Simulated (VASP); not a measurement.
# YMg2GaC6N6 (Fm-3m) in VASP: a series of runs

The runs below take YMg2GaC6N6 through single point, with PBE.

Program: VASP 6.6.1. These are calculated values, not measurements. Logs are shortened: lines on timing, memory, paths and dates and some standing lists are left out, and cuts for length are marked.

### 1 The cell of the first run

It takes space group Fm-3m (No. 225, cubic). The conventional cell has a = 10.552 Å, b = 10.552 Å, c = 10.552 Å, α = 90.00°, β = 90.00°, γ = 90.00°. Y (site symmetry m-3m) has 6 N at 2.21 Å within 2.9 Å. Mg (site symmetry -43m) has 12 N at 3.76 Å and 12 C at 3.80 Å and 4 Y at 4.57 Å and 4 Ga at 4.57 Å within 4.9 Å. Within 2.5 Å of Ga (site symmetry m-3m) lie 6 C at 1.90 Å. Within 1.6 Å of C (site symmetry 4mm) lie 1 N at 1.17 Å. N (site symmetry 4mm) has 1 C at 1.17 Å within 1.6 Å.

### 2 Single point, PBE, collinear spin, ferromagnetic start

The input, INCAR:

```
PREC = Accurate
ENCUT = 520
EDIFF = 1E-7
ISMEAR = 0
SIGMA = 0.1
LREAL = Auto
LASPH = T
NELM = 150
ALGO = Normal
ISIF = 2
LWAVE = F
LCHARG = F
ISPIN = 2
MAGMOM = 0 0 0 0 1 1 1 1 1 1 1 1 1 1 1 1
LORBIT = 11
LMAXMIX = 4
GGA = PE
NBANDS = 59
```

The input, KPOINTS:

```
regular mesh
0
Gamma
  4 4 4
```

The input, POSCAR:

```
YMg2GaC6N6
1.0
    0.0000000000      5.2760000000      5.2760000000
    5.2760000000      0.0000000000      5.2760000000
    5.2760000000      5.2760000000      0.0000000000
Y Mg Ga C N
1 2 1 6 6
Direct
    0.5000000000      0.5000000000      0.5000000000
    0.2500000000      0.2500000000      0.2500000000
    0.7500000000      0.7500000000      0.7500000000
    0.0000000000      0.0000000000      0.0000000000
    0.8203184200      0.1796815800      0.1796815800
    0.1796815800      0.8203184200      0.1796815800
    0.1796815800      0.1796815800      0.8203184200
    0.1796815800      0.8203184200      0.8203184200
    0.8203184200      0.1796815800      0.8203184200
    0.8203184200      0.8203184200      0.1796815800
    0.7094389700      0.2905610300      0.2905610300
    0.2905610300      0.7094389700      0.2905610300
    0.2905610300      0.2905610300      0.7094389700
    0.2905610300      0.7094389700      0.7094389700
    0.7094389700      0.2905610300      0.7094389700
    0.7094389700      0.7094389700      0.2905610300
```

Potentials or basis: VASP PAW PBE potentials, release 64 (Y_sv, Mg, Ga_d, C, N).

Run with:

```sh
$ cat potpaw_PBE.64/Y_sv/POTCAR potpaw_PBE.64/Mg/POTCAR potpaw_PBE.64/Ga_d/POTCAR potpaw_PBE.64/C/POTCAR potpaw_PBE.64/N/POTCAR > POTCAR
$ mpirun -np 1 vasp_std > vasp.out
```

OUTCAR:

```text
PREC = Accurate
   ENCUT = 520
   EDIFF = 1E-7
   ISMEAR = 0
   LREAL = Auto
   LASPH = T
   NELM = 150
   ISIF = 2
   ISPIN = 2
   LORBIT = 11
   GGA = PE

 ion  position               nearest neighbor table
   1  0.500  0.500  0.500-  11 2.21  12 2.21  13 2.21  14 2.21  15 2.21  16 2.21
   2  0.250  0.250  0.250-
   3  0.750  0.750  0.750-
   4  0.000  0.000  0.000-   5 1.90   6 1.90   7 1.90   8 1.90   9 1.90  10 1.90
   5  0.820  0.180  0.180-  11 1.17   4 1.90
   6  0.180  0.820  0.180-  12 1.17   4 1.90
   7  0.180  0.180  0.820-  13 1.17   4 1.90
   8  0.180  0.820  0.820-  14 1.17   4 1.90
   9  0.820  0.180  0.820-  15 1.17   4 1.90
  10  0.820  0.820  0.180-  16 1.17   4 1.90
  11  0.709  0.291  0.291-   5 1.17   1 2.21
  12  0.291  0.709  0.291-   6 1.17   1 2.21
  13  0.291  0.291  0.709-   7 1.17   1 2.21
  14  0.291  0.709  0.709-   8 1.17   1 2.21
  15  0.709  0.291  0.709-   9 1.17   1 2.21
  16  0.709  0.709  0.291-  10 1.17   1 2.21

  LATTYP: Found a face centered cubic cell.
 ALAT       =    10.5520000000

  Lattice vectors:

 A1 = (   0.0000000000,   5.2760000000,   5.2760000000)
 A2 = (   5.2760000000,   0.0000000000,   5.2760000000)
 A3 = (   5.2760000000,   5.2760000000,   0.0000000000)

Analysis of symmetry for initial positions (statically):
=====================================================================
 Subroutine PRICEL returns:
 Original cell was already a primitive cell.

 Routine SETGRP: Setting up the symmetry group for a
 face centered cubic supercell.

 Subroutine GETGRP returns: Found 48 space group operations
 (whereof 48 operations were pure point group operations)
 out of a pool of 48 trial point group operations.

The static configuration has the point symmetry O_h .

Analysis of symmetry for dynamics (positions and initial velocities):
=====================================================================
 Subroutine PRICEL returns:
 Original cell was already a primitive cell.

 Routine SETGRP: Setting up the symmetry group for a
 face centered cubic supercell.

 Subroutine GETGRP returns: Found 48 space group operations
 (whereof 48 operations were pure point group operations)
 out of a pool of 48 trial point group operations.

The dynamic configuration has the point symmetry O_h .

Analysis of structural, dynamic, and magnetic symmetry:
=====================================================================
 Subroutine PRICEL returns:
 Original cell was already a primitive cell.

 Routine SETGRP: Setting up the symmetry group for a
 face centered cubic supercell.

 Subroutine GETGRP returns: Found 48 space group operations
 (whereof 48 operations were pure point group operations)
 out of a pool of 48 trial point group operations.

The overall configuration has the point symmetry O_h .

 Subroutine INISYM returns: Found 48 space group operations
 (whereof 48 operations are pure point group operations),
 and found     1 'primitive' translations

----------------------------------------------------------------------------------------

                                     Primitive cell

  volume of cell :     293.7273

  direct lattice vectors                    reciprocal lattice vectors
     0.000000000  5.276000000  5.276000000    -0.094768764  0.094768764  0.094768764
     5.276000000  0.000000000  5.276000000     0.094768764 -0.094768764  0.094768764
     5.276000000  5.276000000  0.000000000     0.094768764  0.094768764 -0.094768764

  length of vectors
     7.461390755  7.461390755  7.461390755     0.164144315  0.164144315  0.164144315

  position of ions in fractional coordinates (direct lattice)
     0.500000000  0.500000000  0.500000000
     0.250000000  0.250000000  0.250000000
     0.750000000  0.750000000  0.750000000
     0.000000000  0.000000000  0.000000000
     0.820318420  0.179681580  0.179681580
     0.179681580  0.820318420  0.179681580
[... 8 lines left out ...]
     0.709438970  0.290561030  0.709438970
[... 61 lines left out ...]
   dimension x,y,z NGXF=   112 NGYF=  112 NGZF=  112
   ions per type =               1   2   1   6   6
   NGX,Y,Z   is equivalent  to a cutoff of  12.48, 12.48, 12.48 a.u.
   NGXF,Y,Z  is equivalent  to a cutoff of  24.95, 24.95, 24.95 a.u.
 SYSTEM =  unknown system
   PREC   = accura    normal or accurate (medium, high low for compatibility)
   ISTART =      0    job   : 0-new  1-cont  2-samecut
   ICHARG =      2    charge: 1-file 2-atom 10-const
   ISPIN  =      2    spin polarized calculation?
   LNONCOLLINEAR =      F non collinear calculations
   LSORBIT =      F    spin-orbit coupling
   LASPH  =      T    aspherical Exc in radial PAW
   ENCUT  =  520.0 eV  38.22 Ry    6.18 a.u.  13.87 13.87 13.87*2*pi/ulx,y,z
   NELM   =    150;   NELMIN=  2; NELMDL= -5     # of ELM steps
   EDIFF  = 0.1E-06   stopping-criterion for ELM
   LREAL  =      T    real-space projection
   EDIFFG = 0.1E-05   stopping-criterion for IOM
   NSW    =      0    number of steps for IOM
   IBRION =     -1    ionic relax: 0-MD 1-quasi-New 2-CG
   NFREE  =      0    steps in history (QN), initial steepest desc. (CG)
   ISIF   =      2    stress and relaxation
   ISYM   =      2    0-nonsym 1-usesym 2-fastsym
   POTIM  = 0.5000    time-step for ionic-motion
   TEBEG  =    0.0;   TEEND  =   0.0 temperature during run
   PSTRESS=    0.0 pullay stress
   NELECT =      82.0000    total number of electrons
   NUPDOWN=      -1.0000    fix difference up-down
   EMIN   =  10.00;   EMAX   =-10.00  energy-range for DOS
   EFERMI =   0.00;   METHOD = LEGACY
   ISMEAR =     0;   SIGMA  =   0.10  broadening in eV -4-tet -1-fermi 0-gaus
   EFERMI_NEDOS =   21; number of points for ismear=-14 and -15
   IALGO  =     38    algorithm
   IMIX   =      4    mixing-type and parameters
     AMIX     =   0.40;   BMIX     =  1.00
     AMIX_MAG =   1.60;   BMIX_MAG =  1.00
  volume/ion in A,a.u.               =      18.36       123.89
  Fermi-wavevector in a.u.,A,eV,Ry     =   1.069953  2.021918 15.575939  1.144799
  Thomas-Fermi vector in A             =   2.205648
   LORBIT       =     11    0 simple, 1 ext, 2 COOP (PROOUT), +10 PAW based schemes
   GGA     = PE    functional components
   LHFCALC =     F    Hartree Fock is set to
   AEXX    =    0.0000 exact exchange contribution
   IVDW    =     0    specifies the selected vdW correction
   LEPSILON=     F    determine dielectric tensor
   LRPA    =     F    only Hartree local field effects (RPA)
 spin polarized calculation
 Gauss-broadening in eV      SIGMA  =   0.10
  energy-cutoff  :      520.00
  volume of cell :      293.73
 maximum number of plane-waves:      7954
   NGX = 27   NGY = 27   NGZ = 27

 number of electron      81.9999994 magnetization      -0.0003003

 number of electron      81.9999994 magnetization       0.0001646

 Free energy of the ion-electron system (eV)
  ---------------------------------------------------
  ext. energy  EPLUGINS =         0.00000000
  ---------------------------------------------------
  free energy    TOTEN  =      -109.98395835 eV

  energy without entropy =     -109.96114206  energy(sigma->0) =     -109.97255020

 E-fermi :   1.6294     XC(G=0):  -8.0468

 val. band max:        1.6272473445   @ k =   0.0000   0.0000   0.0000
 cond. band min:       1.6645283209   @ k =   0.2500   0.2500   0.0000
 fundamental gap:      0.0372809764
 Fermi energy:         1.6293685981

 spin component 1

 k-point     1 :       0.0000    0.0000    0.0000
  band No.  band energies     occupation
      1     -40.8362      1.00000
      2     -21.2299      1.00000
      3     -21.2299      1.00000
      4     -21.2299      1.00000
      5     -17.8719      1.00000
      6     -17.6273      1.00000
[... 437 lines left out ...]
     52       4.6735      0.00000
     53       4.6785      0.00000
 Fermi energy:         1.6293685981

 spin component 2

 k-point     1 :       0.0000    0.0000    0.0000
  band No.  band energies     occupation
      1     -40.8362      1.00000
      2     -21.2299      1.00000
      3     -21.2299      1.00000
      4     -21.2299      1.00000
      5     -17.8719      1.00000
      6     -17.6273      1.00000
[... 437 lines left out ...]
     52       4.6735      0.00000
     53       4.6785      0.00000
 [bands above 53 left out]

------------------------ aborting loop because EDIFF is reached ----------------------------------------

  FORCE on cell =-STRESS in cart. coord.  units (eV):
  Direction    XX          YY          ZZ          XY          YZ          ZX
  --------------------------------------------------------------------------------------
  -------------------------------------------------------------------------------------
  Total       27.4152677     27.4152677     27.4152677     -0.0000000     -0.0000000     -0.0000000
  in kB      149.5404614    149.5404614    149.5404614     -0.0000000     -0.0000000     -0.0000000
  external PRESSURE =     149.5404614 kB  Pullay stress =       0.0000000 kB

 VOLUME and BASIS-vectors are now :
 -----------------------------------------------------------------------------
  energy-cutoff  :      520.00
  volume of cell :      293.73
      direct lattice vectors                 reciprocal lattice vectors
     0.000000000  5.276000000  5.276000000    -0.094768764  0.094768764  0.094768764
     5.276000000  0.000000000  5.276000000     0.094768764 -0.094768764  0.094768764
     5.276000000  5.276000000  0.000000000     0.094768764  0.094768764 -0.094768764

 POSITION                                       TOTAL-FORCE (eV/Angst)
 -----------------------------------------------------------------------------------
      5.27600      5.27600      5.27600         0.000000      0.000000      0.000000
      2.63800      2.63800      2.63800        -0.000000     -0.000000      0.000000
      7.91400      7.91400      7.91400         0.000000      0.000000      0.000000
      0.00000      0.00000      0.00000        -0.000000      0.000000     -0.000000
      1.89600      5.27600      5.27600         3.608005      0.000000      0.000000
      5.27600      1.89600      5.27600         0.000000      3.608005      0.000000
[... 8 lines left out ...]
      5.27600      7.48600      5.27600         0.000000      1.388409      0.000000
      5.27600      5.27600      7.48600         0.000000      0.000000      1.388409
 -----------------------------------------------------------------------------------
    total drift:                                0.000000      0.000000      0.000000

  FREE ENERGIE OF THE ION-ELECTRON SYSTEM (eV)
  ---------------------------------------------------
  free  energy   TOTEN  =      -109.9839583489 eV

  energy  without entropy=     -109.9611420563  energy(sigma->0) =     -109.97255020

 total charge

# of ion       s       p       d       f       tot
--------------------------------------------------
    1        2.224   6.749   1.085   0.184  10.241
    2        0.364   0.004   0.001   0.000   0.368
    3        0.364   0.004   0.001   0.000   0.368
    4        0.779   1.278  10.487   0.000  12.544
    5        0.994   1.646   0.000   0.000   2.639
    6        0.994   1.646   0.000   0.000   2.639
[... 8 lines left out ...]
   15        1.323   2.605   0.000   0.000   3.929
   16        1.323   2.605   0.000   0.000   3.929
--------------------------------------------------
tot         17.630  33.541  11.573   0.184  62.928

 magnetization (x)

# of ion       s       p       d       f       tot
--------------------------------------------------
    1        0.000   0.000   0.000   0.000   0.000
    2       -0.000  -0.000  -0.000   0.000  -0.000
    3       -0.000  -0.000  -0.000   0.000  -0.000
    4        0.000   0.000   0.000   0.000   0.000
    5       -0.000  -0.000   0.000   0.000  -0.000
    6       -0.000  -0.000   0.000   0.000  -0.000
[... 8 lines left out ...]
   15       -0.000  -0.000   0.000   0.000  -0.000
   16       -0.000  -0.000   0.000   0.000  -0.000
--------------------------------------------------
tot         -0.000  -0.000   0.000   0.000  -0.000
```

Wall time 8.2 min (1 thread of AMD EPYC 7R13 (Zen 3), shared host); peak memory 0.65 GiB.

What came out:

```yaml
Free_energy: -109.9840 eV
Pressure: 15.0 GPa
Largest_force: 3.608 eV/Å
Net_moment: 0.00 μB per cell
Valence_electrons_inside_the_program's_atomic_spheres: Y 10.24; Mg 0.37; Ga 12.54; C 2.64; N 3.93
```

Forces in eV/Å, atoms in the order of the input:
```
Y    0.000  0.000  0.000
Mg   0.000  0.000  0.000
Mg   0.000  0.000  0.000
Ga   0.000  0.000  0.000
C    3.608  0.000  0.000
C    0.000  3.608  0.000
C    0.000  0.000  3.608
C   -3.608  0.000  0.000
C    0.000 -3.608  0.000
C    0.000  0.000 -3.608
N   -1.388  0.000  0.000
N    0.000 -1.388  0.000
N    0.000  0.000 -1.388
N    1.388  0.000  0.000
N    0.000  1.388  0.000
N    0.000  0.000  1.388
```

Caveat: the cell stands under pressure; forces of over 1 eV/Å act on the atoms, so gaps and moduli don't describe the material at rest.

### 3 Single point, PBE

The input, INCAR:

```
SYSTEM = YMg2GaC6N6
PREC     = Accurate       ! precision mode
ENCUT    = 750            ! plane-wave cutoff, eV
EDIFF    = 1E-6           ! SCF threshold, eV
ISMEAR   = 0              ! smearing method
SIGMA    = 0.1            ! smearing width, eV
LREAL    = Auto         
LASPH    = .TRUE.         ! aspherical terms in the spheres
NELM     = 120            ! most SCF steps
ALGO     = Normal         ! electronic algorithm
ISIF     = 2              ! what is computed and relaxed
LWAVE    = .FALSE.        ! write WAVECAR
LCHARG   = .FALSE.        ! write CHGCAR
GGA      = PE             ! functional
NBANDS   = 63             ! bands
GGA_COMPAT= .FALSE.
```

The input, KPOINTS:

```
regular mesh
0
G
  4 4 4
  0 0 0
```

POSCAR is that of step 2.

Potentials or basis: VASP PAW PBE potentials, release 64 (Y_sv, Mg_sv, Ga_d, C, N).

Run with:

```sh
$ cat potpaw_PBE.64/Y_sv/POTCAR potpaw_PBE.64/Mg_sv/POTCAR potpaw_PBE.64/Ga_d/POTCAR potpaw_PBE.64/C/POTCAR potpaw_PBE.64/N/POTCAR > POTCAR
$ mpirun -np 1 vasp_std > vasp.out
```

Wall time 4.4 min (1 thread of Intel Xeon 6975P-C (Granite Rapids), shared host); peak memory 0.79 GiB.

Results (log left out):

- Free energy: -110.0678 eV
- Pressure: 14.7 GPa
- Largest force: 3.636 eV/Å

Forces in eV/Å, atoms in the order of the input:
```
Y    0.000  0.000  0.000
Mg   0.000  0.000  0.000
Mg   0.000  0.000  0.000
Ga   0.000  0.000  0.000
C    3.636  0.000  0.000
C    0.000  3.636  0.000
C    0.000  0.000  3.636
C   -3.636  0.000  0.000
C    0.000 -3.636  0.000
C    0.000  0.000 -3.636
N   -1.406  0.000  0.000
N    0.000 -1.406  0.000
N    0.000  0.000 -1.406
N    1.406  0.000  0.000
N    0.000  1.406  0.000
N    0.000  0.000  1.406
```

Levels at points of the mesh, in eV from the Fermi level:
```
           k point  band 46  band 47  band 48  band 49  band 50  band 51  band 52  band 53
(0.00, 0.00, 0.00)    -3.26    -3.26    -1.13    -0.26     0.00     0.00     0.00     2.56
(0.50, 0.00, 0.00)    -3.03    -3.03    -0.34    -0.29     1.11     1.11     1.23     1.23
(0.50, 0.50, 0.00)    -3.27    -3.25    -0.25    -0.04     0.11     1.73     1.73     1.92
```

Caveat: the cell stands under pressure; forces of over 1 eV/Å act on the atoms, so gaps and moduli don't describe the material at rest.

(Part 1 of 2 ends here.)
